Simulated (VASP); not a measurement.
# Ca (Fm-3m) in VASP: relaxation of volume and atoms at fixed shape with r2SCAN

Aim: the relaxation of volume and atoms at fixed shape of Ca with r2SCAN.

Program: VASP 6.6.1. These are calculated values, not measurements. Logs are shortened: lines on timing, memory, paths and dates and some standing lists are left out, and cuts for length are marked.

**1. The cell of the first run**

The structure is cubic, space group Fm-3m (No. 225). The conventional cell has a = 5.590 Å, b = 5.590 Å, c = 5.590 Å, α = 90.00°, β = 90.00°, γ = 90.00°. Ca (site symmetry m-3m) has 12 Ca at 3.95 Å within 5.2 Å.

**2. Relaxation of volume and atoms at fixed shape, r2SCAN**

File POSCAR:

```
Ca
1.0
    5.5900000000      0.0000000000      0.0000000000
    0.0000000000      5.5900000000      0.0000000000
    0.0000000000      0.0000000000      5.5900000000
Ca
4
Direct
    0.0000000000      0.0000000000      0.0000000000
    0.0000000000      0.5000000000      0.5000000000
    0.5000000000      0.0000000000      0.5000000000
    0.5000000000      0.5000000000      0.0000000000
```

File INCAR.step1:

```
SYSTEM = Ca
PREC = Accurate
ENCUT = 600
ISMEAR = 0
SIGMA = 0.1
LREAL = .FALSE.
LASPH = .TRUE.
NELM = 100
GGA = PE
ALGO = Normal
EDIFF = 1E-4
LWAVE = .TRUE.
LCHARG = .FALSE.
```

File INCAR.step2:

```
SYSTEM = Ca
PREC = Accurate
ENCUT = 600
EDIFF = 1E-7
ISMEAR = 0
SIGMA = 0.1
LREAL = .FALSE.
LASPH = .TRUE.
NELM = 100
ALGO = Normal
ISIF = 8
LWAVE = .FALSE.
LCHARG = .FALSE.
METAGGA = R2SCAN
LMIXTAU = .TRUE.
IBRION = 2
NSW = 80
EDIFFG = -0.01
ISTART = 1
```

File KPOINTS:

```
Automatic mesh
0
G
  4 4 4
  0 0 0
```

Potentials or basis: VASP PAW PBE potentials, release 64 (Ca_sv).

Started as:

```
$ cat potpaw_PBE.64/Ca_sv/POTCAR > POTCAR
$ cp INCAR.step1 INCAR
$ mpirun -np 1 vasp_std > vasp.out
$ cp INCAR.step2 INCAR
$ mpirun -np 1 vasp_std > vasp.out
```

OUTCAR:

```text
SYSTEM = Ca
   PREC = Accurate
   ENCUT = 600
   EDIFF = 1E-7
   ISMEAR = 0
   LREAL = .FALSE.
   LASPH = .TRUE.
   NELM = 100
   ISIF = 8
   METAGGA = R2SCAN
   IBRION = 2
   NSW = 80
   EDIFFG = -0.01
   ISTART = 1

 ion  position               nearest neighbor table
   1  0.000  0.000  0.000-
   2  0.000  0.500  0.500-
   3  0.500  0.000  0.500-
   4  0.500  0.500  0.000-

  LATTYP: Found a simple cubic cell.
 ALAT       =     5.5900000000

  Lattice vectors:

 A1 = (   5.5900000000,   0.0000000000,   0.0000000000)
 A2 = (   0.0000000000,   5.5900000000,   0.0000000000)
 A3 = (   0.0000000000,   0.0000000000,   5.5900000000)

Analysis of symmetry for initial positions (statically):
=====================================================================
 Subroutine PRICEL returns following result:

  LATTYP: Found a face centered cubic cell.
 ALAT       =     5.5900000000

  Lattice vectors:

 A1 = (   2.7950000000,  -2.7950000000,   0.0000000000)
 A2 = (   2.7950000000,   0.0000000000,   2.7950000000)
 A3 = (   0.0000000000,  -2.7950000000,   2.7950000000)

   4 primitive cells build up your supercell.

 Routine SETGRP: Setting up the symmetry group for a
 simple cubic supercell.

 Subroutine GETGRP returns: Found 48 space group operations
 (whereof 48 operations were pure point group operations)
 out of a pool of 48 trial point group operations.

The static configuration has the point symmetry O_h .

Analysis of symmetry for dynamics (positions and initial velocities):
=====================================================================
 Subroutine PRICEL returns following result:

  LATTYP: Found a face centered cubic cell.
 ALAT       =     5.5900000000

  Lattice vectors:

 A1 = (   2.7950000000,  -2.7950000000,   0.0000000000)
 A2 = (   2.7950000000,   0.0000000000,   2.7950000000)
 A3 = (   0.0000000000,  -2.7950000000,   2.7950000000)

   4 primitive cells build up your supercell.

 Routine SETGRP: Setting up the symmetry group for a
 simple cubic supercell.

 Subroutine GETGRP returns: Found 48 space group operations
 (whereof 48 operations were pure point group operations)
 out of a pool of 48 trial point group operations.

The dynamic configuration has the point symmetry O_h .

 Subroutine INISYM returns: Found 48 space group operations
 (whereof 48 operations are pure point group operations),
 and found     4 'primitive' translations

----------------------------------------------------------------------------------------

                                     Primitive cell

  volume of cell :      43.6692

  direct lattice vectors                    reciprocal lattice vectors
     2.795000000 -2.795000000  0.000000000     0.178890877 -0.178890877 -0.178890877
     2.795000000  0.000000000  2.795000000     0.178890877  0.178890877  0.178890877
     0.000000000 -2.795000000  2.795000000    -0.178890877 -0.178890877  0.178890877

  length of vectors
     3.952726907  3.952726907  3.952726907     0.309848087  0.309848087  0.309848087

  position of ions in fractional coordinates (direct lattice)
     0.000000000  0.000000000  0.000000000

  ion indices of the primitive-cell ions
   primitive index   ion index
                 1           1

----------------------------------------------------------------------------------------

 KPOINTS: Automatic mesh

Automatic generation of k-mesh.
 Grid dimensions read from file:
 generate k-points for:    4    4    4

 Generating k-lattice:

  Cartesian coordinates                     Fractional coordinates (reciprocal lattice)
     0.044722719  0.000000000  0.000000000     0.250000000  0.000000000  0.000000000
     0.000000000  0.044722719  0.000000000     0.000000000  0.250000000  0.000000000
     0.000000000  0.000000000  0.044722719     0.000000000  0.000000000  0.250000000

  Length of vectors
     0.044722719  0.044722719  0.044722719

  Shift w.r.t. Gamma in fractional coordinates (k-lattice)
     0.000000000  0.000000000  0.000000000

 Subroutine IBZKPT returns following result:
 ===========================================

 Found     10 irreducible k-points:

 Following reciprocal coordinates:
            Coordinates               Weight
  0.000000  0.000000  0.000000      1.000000
  0.250000  0.000000  0.000000      6.000000
  0.500000  0.000000  0.000000      3.000000
  0.250000  0.250000  0.000000     12.000000
  0.500000  0.250000  0.000000     12.000000
  0.500000  0.500000  0.000000      3.000000
  0.250000  0.250000  0.250000      8.000000
  0.500000  0.250000  0.250000     12.000000
  0.500000  0.500000  0.250000      6.000000
  0.500000  0.500000  0.500000      1.000000
   k-points           NKPTS =     10   k-points in BZ     NKDIM =     10   number of bands    NBANDS=     24
   number of dos      NEDOS =    301   number of ions     NIONS =      4
   total plane-waves  NPLWV = 110592
   dimension x,y,z NGX =    48 NGY =   48 NGZ =   48
   dimension x,y,z NGXF=    96 NGYF=   96 NGZF=   96
   ions per type =               4
   NGX,Y,Z   is equivalent  to a cutoff of  14.28, 14.28, 14.28 a.u.
   NGXF,Y,Z  is equivalent  to a cutoff of  28.55, 28.55, 28.55 a.u.
 SYSTEM =  Ca
   PREC   = accura    normal or accurate (medium, high low for compatibility)
   ISTART =      1    job   : 0-new  1-cont  2-samecut
   ICHARG =      0    charge: 1-file 2-atom 10-const
   ISPIN  =      1    spin polarized calculation?
   LNONCOLLINEAR =      F non collinear calculations
   LSORBIT =      F    spin-orbit coupling
   LASPH  =      T    aspherical Exc in radial PAW
   ENCUT  =  600.0 eV  44.10 Ry    6.64 a.u.  11.16 11.16 11.16*2*pi/ulx,y,z
   NELM   =    100;   NELMIN=  2; NELMDL=  0     # of ELM steps
   EDIFF  = 0.1E-06   stopping-criterion for ELM
   LREAL  =      F    real-space projection
   EDIFFG = -.1E-01   stopping-criterion for IOM
   NSW    =     80    number of steps for IOM
   IBRION =      2    ionic relax: 0-MD 1-quasi-New 2-CG
   NFREE  =      1    steps in history (QN), initial steepest desc. (CG)
   ISIF   =      8    stress and relaxation
   ISYM   =      2    0-nonsym 1-usesym 2-fastsym
   POTIM  = 0.5000    time-step for ionic-motion
   TEBEG  =    0.0;   TEEND  =   0.0 temperature during run
   PSTRESS=    0.0 pullay stress
   NELECT =      40.0000    total number of electrons
   NUPDOWN=      -1.0000    fix difference up-down
   EMIN   =  10.00;   EMAX   =-10.00  energy-range for DOS
   EFERMI =   0.00;   METHOD = LEGACY
   ISMEAR =     0;   SIGMA  =   0.10  broadening in eV -4-tet -1-fermi 0-gaus
   EFERMI_NEDOS =   21; number of points for ismear=-14 and -15
   IALGO  =     38    algorithm
   IMIX   =      4    mixing-type and parameters
     AMIX     =   0.40;   BMIX     =  1.00
     AMIX_MAG =   1.60;   BMIX_MAG =  1.00
  volume/ion in A,a.u.               =      43.67       294.69
  Fermi-wavevector in a.u.,A,eV,Ry     =   1.001574  1.892700 13.648689  1.003150
  Thomas-Fermi vector in A             =   2.134005
   LORBIT       =      0    0 simple, 1 ext, 2 COOP (PROOUT), +10 PAW based schemes
   METAGGA = R2SCAN    functional components
   LHFCALC =     F    Hartree Fock is set to
   AEXX    =    0.0000 exact exchange contribution
   IVDW    =     0    specifies the selected vdW correction
   LEPSILON=     F    determine dielectric tensor
   LRPA    =     F    only Hartree local field effects (RPA)
 conjugate gradient relaxation of ions
 non-spin polarized calculation
 Gauss-broadening in eV      SIGMA  =   0.10
  energy-cutoff  :      600.00
  volume of cell :      174.68
 maximum number of plane-waves:      5866
 NGX is ok and might be reduce to    48
   NGX = 23   NGY = 23   NGZ = 23

--------------------------------------- Ionic step        1  -------------------------------------------

 number of electron      40.0000008 magnetization

 Free energy of the ion-electron system (eV)
  ---------------------------------------------------
  ext. energy  EPLUGINS =         0.00000000
  ---------------------------------------------------
  free energy    TOTEN  =       -28.16620710 eV

  energy without entropy =      -28.13930151  energy(sigma->0) =      -28.15275430

------------------------ aborting loop because EDIFF is reached ----------------------------------------

  FORCE on cell =-STRESS in cart. coord.  units (eV):
  Direction    XX          YY          ZZ          XY          YZ          ZX
  --------------------------------------------------------------------------------------
  -------------------------------------------------------------------------------------
  Total        0.0404024      0.0404024      0.0404024      0.0000000      0.0000000      0.0000000
  in kB        0.3705807      0.3705807      0.3705807      0.0000000      0.0000000      0.0000000
  external PRESSURE =       0.3705807 kB  Pullay stress =       0.0000000 kB

 VOLUME and BASIS-vectors are now :
 -----------------------------------------------------------------------------
  energy-cutoff  :      600.00
  volume of cell :      174.68
      direct lattice vectors                 reciprocal lattice vectors
     5.590000000  0.000000000  0.000000000     0.178890877  0.000000000  0.000000000
     0.000000000  5.590000000  0.000000000     0.000000000  0.178890877  0.000000000
     0.000000000  0.000000000  5.590000000     0.000000000  0.000000000  0.178890877

 POSITION                                       TOTAL-FORCE (eV/Angst)
 -----------------------------------------------------------------------------------
      0.00000      0.00000      0.00000         0.000000      0.000000      0.000000
      0.00000      2.79500      2.79500        -0.000000      0.000000     -0.000000
      2.79500      0.00000      2.79500         0.000000     -0.000000      0.000000
      2.79500      2.79500      0.00000        -0.000000     -0.000000     -0.000000
 -----------------------------------------------------------------------------------
    total drift:                                0.000000     -0.000000     -0.000000

  FREE ENERGIE OF THE ION-ELECTRON SYSTEM (eV)
  ---------------------------------------------------
  free  energy   TOTEN  =       -28.1662071024 eV

  energy  without entropy=      -28.1393015060  energy(sigma->0) =      -28.15275430

--------------------------------------- Ionic step        2  -------------------------------------------

 number of electron      40.0000008 magnetization

 Free energy of the ion-electron system (eV)
  ---------------------------------------------------
  ext. energy  EPLUGINS =         0.00000000
  ---------------------------------------------------
  free energy    TOTEN  =       -28.16624639 eV

  energy without entropy =      -28.13946236  energy(sigma->0) =      -28.15285437

 E-fermi :   1.7640     XC(G=0):  -8.1085

 val. band max:        1.7544418286   @ k =   0.2500   0.0000   0.0000
 cond. band min:       1.9295015391   @ k =   0.2500   0.2500   0.0000
 fundamental gap:      0.1750597105
 Fermi energy:         1.7639793829

 k-point     1 :       0.0000    0.0000    0.0000
  band No.  band energies     occupation
      1     -42.0063      2.00000
      2     -41.9900      2.00000
      3     -41.9900      2.00000
      4     -41.9900      2.00000
      5     -22.1590      2.00000
      6     -22.1590      2.00000
[... 16 lines left out ...]
     23       2.6317      0.00000
     24       2.7370      0.00000

 k-point     2 :       0.2500    0.0000    0.0000
  band No.  band energies     occupation
      1     -42.0039      2.00000
      2     -41.9924      2.00000
      3     -41.9900      2.00000
      4     -41.9900      2.00000
      5     -22.1481      2.00000
      6     -22.1481      2.00000
[... 208 lines left out ...]
 k-point    10 :       0.5000    0.5000    0.5000
  band No.  band energies     occupation
      1     -41.9940      2.00000
      2     -41.9940      2.00000
      3     -41.9940      2.00000
      4     -41.9940      2.00000
      5     -22.1666      2.00000
      6     -22.1666      2.00000
[... 16 lines left out ...]
     23       1.5416      1.99834
     24       1.5416      1.99834

------------------------ aborting loop because EDIFF is reached ----------------------------------------

  FORCE on cell =-STRESS in cart. coord.  units (eV):
  Direction    XX          YY          ZZ          XY          YZ          ZX
  --------------------------------------------------------------------------------------
  -------------------------------------------------------------------------------------
  Total        0.0135203      0.0135203      0.0135203      0.0000000     -0.0000000      0.0000000
  in kB        0.1238307      0.1238307      0.1238307      0.0000000     -0.0000000      0.0000000
  external PRESSURE =       0.1238307 kB  Pullay stress =       0.0000000 kB

 VOLUME and BASIS-vectors are now :
 -----------------------------------------------------------------------------
  energy-cutoff  :      600.00
  volume of cell :      174.93
      direct lattice vectors                 reciprocal lattice vectors
     5.592723897  0.000000000  0.000000000     0.178803749  0.000000000  0.000000000
     0.000000000  5.592723897  0.000000000     0.000000000  0.178803749  0.000000000
     0.000000000  0.000000000  5.592723897     0.000000000  0.000000000  0.178803749

 POSITION                                       TOTAL-FORCE (eV/Angst)
 -----------------------------------------------------------------------------------
      0.00000      0.00000      0.00000         0.000000     -0.000000     -0.000000
      5.59272      2.79636      2.79636         0.000000     -0.000000      0.000000
      2.79636      5.59272      2.79636        -0.000000     -0.000000     -0.000000
      2.79636      2.79636      5.59272        -0.000000      0.000000      0.000000
 -----------------------------------------------------------------------------------
    total drift:                                0.000000     -0.000000     -0.000000

  FREE ENERGIE OF THE ION-ELECTRON SYSTEM (eV)
  ---------------------------------------------------
  free  energy   TOTEN  =       -28.1662463866 eV

  energy  without entropy=      -28.1394623621  energy(sigma->0) =      -28.15285437

 reached required accuracy - stopping structural energy minimisation
```

Wall time 4.7 min (1 thread of AMD EPYC 9R45 (Zen 5), shared host); peak memory 0.35 GiB.

Results:

```yaml
Free_energy: -28.1662 eV
Relaxed_volume: 43.73 Å³/atom
Relaxed_cell: a = 5.593 Å, b = 5.593 Å, c = 5.593 Å, α = 90.00°, β = 90.00°, γ = 90.00°
Space_group_after_relaxing_to_0.1_Å: Fm-3m (No. 225)
Energy_gained_by_relaxing: 0.0 meV/atom
Ionic_steps: 2
Pressure_after_relaxing: 0.0 GPa
```

Final structure:
```cif
data_structure
_symmetry_space_group_name_H-M 'P 1'
_symmetry_Int_Tables_number 1
_cell_length_a 5.5927
_cell_length_b 5.5927
_cell_length_c 5.5927
_cell_angle_alpha 90.000
_cell_angle_beta 90.000
_cell_angle_gamma 90.000
_cell_volume 174.93
loop_
_atom_site_label
_atom_site_type_symbol
_atom_site_fract_x
_atom_site_fract_y
_atom_site_fract_z
_atom_site_occupancy
Ca1 Ca 0.00000 0.00000 0.00000 1
Ca2 Ca 0.00000 0.50000 0.50000 1
Ca3 Ca 0.50000 0.00000 0.50000 1
Ca4 Ca 0.50000 0.50000 0.00000 1
```

Levels at points of the mesh, in eV from the Fermi level:
```tsv
k point	band 18	band 19	band 20	band 21	band 22	band 23
(0.00, 0.00, 0.00)	-0.28	-0.28	-0.28	0.87	0.87	0.87
(0.50, 0.00, 0.00)	-2.75	0.36	0.36	0.86	0.86	0.86
(0.50, 0.50, 0.00)	-1.53	-1.53	-1.53	1.20	1.20	1.20
(0.50, 0.50, 0.50)	-0.84	-0.84	-0.84	-0.22	-0.22	-0.22
```

Caveat: the highest band isn't always empty, so the run may have too few bands; the PAW data sets were made with another functional, which shifts forces and pressure a little.

Follow-up:

There is a warning in the output of the VASP run above:

```
Your highest band is occupied at some k-points! Unless you are
performing a calculation for an insulator or semiconductor, without
unoccupied bands, you have included TOO FEW BANDS!! Please increase
the parameter NBANDS in file INCAR to ensure that the highest band
is unoccupied at all k-points. It is always recommended to include
a few unoccupied bands to accelerate the convergence of
molecular-dynamics runs (even for insulators or semiconductors),
since the presence of unoccupied bands improves wavefunction
prediction and helps to suppress 'band-crossings'.
```

With 24 bands the highest one wasn't always empty. A run without an empty band can't tell whether further states should be occupied, and if they should, its results are off.

The run was repeated with this line in the INCAR, all else as before:

```
NBANDS = 34
```

The warning no longer appears.

|  | first run | second run |
| --- | --- | --- |
| energy per atom, σ → 0 (eV) | -7.0382 | -7.0382 |
| relaxed volume per atom (Å³) | 43.73 | 43.73 |
| relaxed length of the first cell vector (Å) | 5.593 | 5.593 |

Here the values hardly move, which could only be known by checking.

Both runs used VASP 6.6.1, the later one in a build with local bug fixes. The second took 6.6 min on one core of an Intel Xeon 6975P-C, on a shared host.
